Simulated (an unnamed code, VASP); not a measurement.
**Na5H in VASP and in the unnamed code**

```
CELL_PARAMETERS angstrom
5.76522 0.00000 0.00000
-2.88261 4.99283 0.00000
0.00000 0.00000 5.10100
ATOMIC_POSITIONS crystal
Na 0.00000 0.60751 0.00000
Na 0.60751 0.00000 0.00000
Na 0.39249 0.39249 0.00000
Na 0.66667 0.33333 0.50000
Na 0.33333 0.66667 0.50000
H 0.00000 0.00000 0.50000
```

Change from the starting cell: species swapped into the CaMg5 type (P-62m, No. 189).

Alike in both runs: task relaxation of cell and atoms; functional PBE; k mesh 3 × 3 × 4; occupations gaussian, width 0.1 eV; no spin polarisation.

|  | VASP | unnamed code |
| --- | --- | --- |
| version | VASP 6.6.1 | unnamed code |
| potentials or method | VASP PAW PBE potentials, release 64 (Na_sv, H_h) | scalar-relativistic, plane waves, PAW |
| plane-wave cutoff (eV) | 1230 | 420 |
| valence electrons in the cell | 46 | 46 |

|  | VASP | unnamed code | unnamed code less VASP |
| --- | --- | --- | --- |
| gap on the k mesh at the Fermi level, each at its own relaxed structure (eV) | none | none | - |
| relaxed volume (Å³/atom) | 29.45 | 31.06 | +1.607 |
| relaxed length of the cell vector where the two differ most in proportion (Å) | 7.837 | 7.999 | +0.1618 |

A gap of «none» marks a metal or a gap that the smearing closes. One of these differences is far larger than is usual between the two programs; its cause wasn't traced.

The k mesh is coarse, so the values compare programs but aren't converged. Noted on VASP's run: the volume moved by over 15 %; too few bands were computed for a metal, which may touch its energy and stress.

Cost of the runs:

- unnamed code: 55 s of wall time on 1 thread of an Intel Xeon at 2.6 GHz (Ice Lake), started by `dft run input.yaml --threads 1 --pin off --max-ram 2560MiB --backend cpu --events-out ev --progress --plain --runs-dir out`.

Each run was timed once on a shared host, so it is rough. The unnamed code's time covers its whole relaxation, of 22 steps. The unnamed code was a development build. These times show the scale of the cost.

Follow-up:

The output of the VASP run above holds a warning:

```
Your highest band is occupied at some k-points! Unless you are
performing a calculation for an insulator or semiconductor, without
unoccupied bands, you have included TOO FEW BANDS!! Please increase
the parameter NBANDS in file INCAR to ensure that the highest band
is unoccupied at all k-points. It is always recommended to include
a few unoccupied bands to accelerate the convergence of
molecular-dynamics runs (even for insulators or semiconductors),
since the presence of unoccupied bands improves wavefunction
prediction and helps to suppress 'band-crossings'.
```

With 27 bands the highest one wasn't always empty. A run without an empty band can't tell whether further states should be occupied, and if they should, its results are off.

So the calculation was run again with this line in the INCAR, and nothing else changed:

```
NBANDS = 38
```

The warning no longer appears.

|  | first run | second run |
| --- | --- | --- |
| relaxed volume per atom (Å³) | 29.45 | 29.49 |
| relaxed length of the first cell vector (Å) | 7.837 | 7.831 |

Here the values hardly move, which could only be known by checking.

Both runs used VASP 6.6.1, the later one in a build with local bug fixes.
